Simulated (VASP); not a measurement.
# IrRu (P-6m2) in VASP: vibrations by perturbation theory with PBEsol

Aim: the vibrations by perturbation theory of IrRu with PBEsol.

Program: VASP 6.6.1. These are calculated values, not measurements. Logs are shortened: lines on timing, memory, paths and dates and some standing lists are left out, and cuts for length are marked.

**1. The cell of the first run**

It takes space group P-6m2 (No. 187, hexagonal). Conventional cell: a = 2.708 Å, b = 2.708 Å, c = 4.309 Å, α = 90.00°, β = 90.00°, γ = 120.00°. Within 3.5 Å of Ir (site symmetry -6m2) lie 6 Ru at 2.66 Å and 6 Ir at 2.71 Å. Ru (site symmetry -6m2) has 6 Ir at 2.66 Å and 6 Ru at 2.71 Å within 3.5 Å.

**2. Vibrations by perturbation theory, PBEsol**

INCAR reads:

```
SYSTEM = IrRu
PREC = Accurate ; ENCUT = 520
EDIFF = 1E-8 ; ISMEAR = 1
SIGMA = 0.2 ; LREAL = .False.
LASPH = .True. ; NELM = 100
ALGO = Fast ; ISIF = 2
LWAVE = .False. ; LCHARG = .False.
GGA = PS ; IBRION = 8
NSW = 1
```

KPOINTS reads:

```
regular mesh
0
Gamma
  14 14 8
  0 0 0
```

POSCAR reads:

```
IrRu
1.0
    2.7081591341      0.0000000000      0.0000000000
   -1.3540795671      2.3453346076      0.0000000000
    0.0000000000      0.0000000000      4.3086746172
Ir Ru
1 1
Direct
    0.0000000000      0.0000000000      0.5000000000
    0.6666666667      0.3333333333      0.0000000000
```

Potentials or basis: VASP PAW PBE potentials, release 64 (Ir, Ru_pv).

The run is started by

```console
$ cat potpaw_PBE.64/Ir/POTCAR potpaw_PBE.64/Ru_pv/POTCAR > POTCAR
$ mpirun -np 1 vasp_std > vasp.out
```

OUTCAR:

```text
SYSTEM = IrRu
   PREC = Accurate
   ENCUT = 520
   EDIFF = 1E-8
   ISMEAR = 1
   LREAL = .False.
   LASPH = .True.
   NELM = 100
   ISIF = 2
   GGA = PS
   IBRION = 8
   NSW = 1

 ion  position               nearest neighbor table
   1  0.000  0.000  0.500-   2 2.66   2 2.66   2 2.66   2 2.66   2 2.66   2 2.66
   2  0.667  0.333  0.000-   1 2.66   1 2.66   1 2.66   1 2.66   1 2.66   1 2.66

  LATTYP: Found a hexagonal cell.
 ALAT       =     2.7081591341
 C/A-ratio  =     1.5909975758

  Lattice vectors:

 A1 = (   2.7081591341,   0.0000000000,   0.0000000000)
 A2 = (  -1.3540795671,   2.3453346076,   0.0000000000)
 A3 = (   0.0000000000,   0.0000000000,   4.3086746172)

Analysis of symmetry for initial positions (statically):
=====================================================================
 Subroutine PRICEL returns:
 Original cell was already a primitive cell.

 Routine SETGRP: Setting up the symmetry group for a
 hexagonal supercell.

 Subroutine GETGRP returns: Found 12 space group operations
 (whereof 12 operations were pure point group operations)
 out of a pool of 24 trial point group operations.

The static configuration has the point symmetry D_3h.

Analysis of symmetry for dynamics (positions and initial velocities):
=====================================================================
 Subroutine PRICEL returns:
 Original cell was already a primitive cell.

 Routine SETGRP: Setting up the symmetry group for a
 hexagonal supercell.

 Subroutine GETGRP returns: Found 12 space group operations
 (whereof 12 operations were pure point group operations)
 out of a pool of 24 trial point group operations.

The dynamic configuration has the point symmetry D_3h.

 Subroutine INISYM returns: Found 12 space group operations
 (whereof 12 operations are pure point group operations),
 and found     1 'primitive' translations

----------------------------------------------------------------------------------------

                                     Primitive cell

  volume of cell :      27.3667

  direct lattice vectors                    reciprocal lattice vectors
     2.708159134  0.000000000  0.000000000     0.369254520  0.213189196  0.000000000
    -1.354079567  2.345334608  0.000000000     0.000000000  0.426378393  0.000000000
     0.000000000  0.000000000  4.308674617     0.000000000  0.000000000  0.232089932

  length of vectors
     2.708159134  2.708159134  4.308674617     0.426378393  0.426378393  0.232089932

  position of ions in fractional coordinates (direct lattice)
     0.000000000  0.000000000  0.500000000
     0.666666667  0.333333333  0.000000000

  ion indices of the primitive-cell ions
   primitive index   ion index
                 1           1
                 2           2

----------------------------------------------------------------------------------------

 KPOINTS: regular mesh

Automatic generation of k-mesh.
 Grid dimensions read from file:
 generate k-points for:   14   14    8

 Generating k-lattice:

  Cartesian coordinates                     Fractional coordinates (reciprocal lattice)
     0.026375323  0.015227800  0.000000000     0.071428571 -0.000000000  0.000000000
     0.000000000  0.030455599  0.000000000     0.000000000  0.071428571  0.000000000
     0.000000000  0.000000000  0.029011242     0.000000000  0.000000000  0.125000000

  Length of vectors
     0.030455599  0.030455599  0.029011242

[... 85 lines left out ...]
 RMM-DIIS sequential band-by-band and
 Methfessel and Paxton  Order N= 1 SIGMA  =   0.20
  energy-cutoff  :      520.00
  volume of cell :       27.37
 maximum number of plane-waves:       756
   NGX = 11   NGY = 11   NGZ = 17

--------------------------------------- Ionic step        1  -------------------------------------------

 number of electron      23.0000006 magnetization

 Free energy of the ion-electron system (eV)
  ---------------------------------------------------
  ext. energy  EPLUGINS =         0.00000000
  ---------------------------------------------------
  free energy    TOTEN  =       -20.06312090 eV

  energy without entropy =      -20.06580979  energy(sigma->0) =      -20.06401719

 E-fermi :  11.8490     XC(G=0): -14.2682

 val. band max:       11.8441589237   @ k =   0.2143   0.0714   0.3750
 cond. band min:      11.8499321926   @ k =   0.0714   0.0714   0.5000
 fundamental gap:      0.0057732688
 Fermi energy:        11.8489748443

 k-point     1 :       0.0000    0.0000    0.0000
  band No.  band energies     occupation
      1     -31.5053      2.00000
      2     -30.9836      2.00000
      3     -30.9836      2.00000
      4       1.5633      2.00000
      5       4.5770      2.00000
      6       8.1333      2.00000
      7       8.1333      2.00000
      8       8.5969      2.00000
      9       9.4156      2.00000
     10       9.4156      2.00000
     11       9.7057      2.00000
     12       9.7057      2.00000
     13      11.9517      0.24499
     14      12.5074     -0.00003
[... 401 lines left out ...]
      2     -31.4420      2.00000
      3     -31.4006      2.00000
      4       5.3061      2.00000
      5       6.1530      2.00000
      6       6.5371      2.00000
      7       7.1689      2.00000
      8       7.7226      2.00000
      9       8.5259      2.00000
     10      10.0142      2.00000
     11      12.1279     -0.06394
     12      12.5060     -0.00003
     13      12.7455     -0.00000
     14      16.5603      0.00000
     15      17.8176      0.00000

 [... further k-points ...]

------------------------ aborting loop because EDIFF is reached ----------------------------------------

  FORCE on cell =-STRESS in cart. coord.  units (eV):
  Direction    XX          YY          ZZ          XY          YZ          ZX
  --------------------------------------------------------------------------------------
  -------------------------------------------------------------------------------------
  Total        0.0994595      0.0994595      0.0350110     -0.0000000      0.0000000      0.0000000
  in kB        5.8228298      5.8228298      2.0497096     -0.0000000      0.0000000      0.0000000
  external PRESSURE =       4.5651231 kB  Pullay stress =       0.0000000 kB

 VOLUME and BASIS-vectors are now :
 -----------------------------------------------------------------------------
  energy-cutoff  :      520.00
  volume of cell :       27.37
      direct lattice vectors                 reciprocal lattice vectors
     2.708159134  0.000000000  0.000000000     0.369254520  0.213189196  0.000000000
    -1.354079567  2.345334608  0.000000000     0.000000000  0.426378393  0.000000000
     0.000000000  0.000000000  4.308674617     0.000000000  0.000000000  0.232089932

 POSITION                                       TOTAL-FORCE (eV/Angst)
 -----------------------------------------------------------------------------------
      0.00000      0.00000      2.15434         0.000000      0.000000      0.000000
      1.35408      0.78178      0.00000        -0.000000      0.000000      0.000000
 -----------------------------------------------------------------------------------
    total drift:                               -0.000000      0.000000      0.000000

  FREE ENERGIE OF THE ION-ELECTRON SYSTEM (eV)
  ---------------------------------------------------
  free  energy   TOTEN  =       -20.0631208966 eV

  energy  without entropy=      -20.0658097864  energy(sigma->0) =      -20.06401719

[... ionic steps 2 to 3 ...]

--------------------------------------- Ionic step        4  -------------------------------------------

------------------------ aborting loop because EDIFF is reached ----------------------------------------
[... 11 lines left out ...]
[... ionic steps 8 to 8 ...]

--------------------------------------- Ionic step        9  -------------------------------------------

 Free energy of the ion-electron system (eV)
  ---------------------------------------------------
  ---------------------------------------------------
  free energy    TOTEN  =        -0.74463250 eV

  energy without entropy =       -0.74463248

------------------------ aborting loop because EDIFF is reached ----------------------------------------

 INTERNAL STRAIN TENSOR  FOR ION    2  DIRECTION 3   (eV/Angst):
 -----------------------------------------------------------------------------
    -0.13111  0.00000 -0.00000
     0.00000 -0.13111 -0.00000
     0.00000 -0.00000  0.27736

 INTERNAL STRAIN TENSOR FOR ION    2 for displacements in x,y,z  (eV/Angst):
          X           Y           Z          XY          YZ          ZX
  --------------------------------------------------------------------------------
  x     0.00000    -0.00000     0.00000    -2.02816     0.00000     0.00000
  y    -2.02816     2.02816     0.00000    -0.00000     0.00000     0.00000
  z     0.00000     0.00000     0.00000     0.00000     0.00000     0.00000

 SECOND DERIVATIVES (NOT SYMMETRIZED)
 ------------------------------------
               1X          1Y          1Z          2X          2Y          2Z
  1X    -7.138909    0.000000    0.000000    7.138909   -0.000000    0.000000
  1Y     0.000000   -7.138909    0.000000   -0.000000    7.138909    0.000000
  1Z    -0.000000    0.000000  -12.959446    0.000000    0.000000   12.959446
  2X     7.150985   -0.000000    0.000000   -7.150985    0.000000    0.000000
  2Y    -0.000000    7.150985    0.000000    0.000000   -7.150985    0.000000
  2Z     0.000000    0.000000   12.981155   -0.000000    0.000000  -12.981155

 Eigenvectors and eigenvalues of the dynamical matrix
 ----------------------------------------------------

   1 f  =    6.918635 THz    43.471069 2PiTHz  230.780838 cm-1    28.613164 meV
             X         Y         Z           dx          dy          dz
      0.000000  0.000000  2.154337    -0.000000    0.000000   -0.586711
      1.354080  0.781778  0.000000     0.000000   -0.000000    0.809796
[... 21 lines left out ...]
   6 f/i=    0.002751 THz     0.017285 2PiTHz    0.091761 cm-1     0.011377 meV
             X         Y         Z           dx          dy          dz
      0.000000  0.000000  2.154337     0.000000   -0.000000    0.809796
      1.354080  0.781778  0.000000     0.000000   -0.000000    0.586711

--------------------------------------------------------------------------------------------------------

 ELASTIC MODULI CONTR FROM IONIC RELAXATION (kBar)
 Direction    XX          YY          ZZ          XY          YZ          ZX
 --------------------------------------------------------------------------------
 XX         -32.3897     32.3897     -0.0000      0.0000     -0.0000     -0.0000
 YY          32.3897    -32.3897      0.0000      0.0000      0.0000     -0.0000
 ZZ          -0.0000      0.0000     -0.0000      0.0000     -0.0000     -0.0000
 XY           0.0000      0.0000      0.0000    -32.3897      0.0000      0.0000
 YZ          -0.0000      0.0000     -0.0000      0.0000     -0.0000      0.0000
 ZX          -0.0000     -0.0000     -0.0000      0.0000      0.0000     -0.0000
 --------------------------------------------------------------------------------
```

It took 6.1 min on 1 thread of Intel Xeon 6975P-C (Granite Rapids), shared host; peak memory 0.54 GiB.

Results:

```yaml
Highest_phonon_frequency_at_Γ: 231 cm⁻¹
```

Phonon frequencies in cm⁻¹ (negative: imaginary):
```tsv
q point	frequencies
(0.000, 0.000, 0.000)	0 0 0 171 171 231
```

Caveat: the PAW data sets were made with another functional, which shifts forces and pressure a little; spin-orbit coupling is left out, which moves the levels of the heavy elements.

Refining the calculation:

There is a warning in the output of the VASP run above:

```
Your highest band is occupied at some k-points! Unless you are
performing a calculation for an insulator or semiconductor, without
unoccupied bands, you have included TOO FEW BANDS!! Please increase
the parameter NBANDS in file INCAR to ensure that the highest band
is unoccupied at all k-points. It is always recommended to include
a few unoccupied bands to accelerate the convergence of
molecular-dynamics runs (even for insulators or semiconductors),
since the presence of unoccupied bands improves wavefunction
prediction and helps to suppress 'band-crossings'.
```

With 15 bands the highest one wasn't always empty. A run without an empty band can't tell whether further states should be occupied, and if they should, its results are off.

The run was repeated with this line in the INCAR, all else as before:

```
NBANDS = 21
```

The warning no longer appears.

|  | first run | second run |
| --- | --- | --- |
| lowest mode of the calculated cell (cm⁻¹) | 0 | 0 |
| highest mode of the calculated cell (cm⁻¹) | 231 | 231 |

Here the values hardly move, which could only be known by checking.

Both runs used VASP 6.6.1, the later one in a build with local bug fixes. The second took 7.8 min on one core of an Intel Xeon 6975P-C, on a shared host.
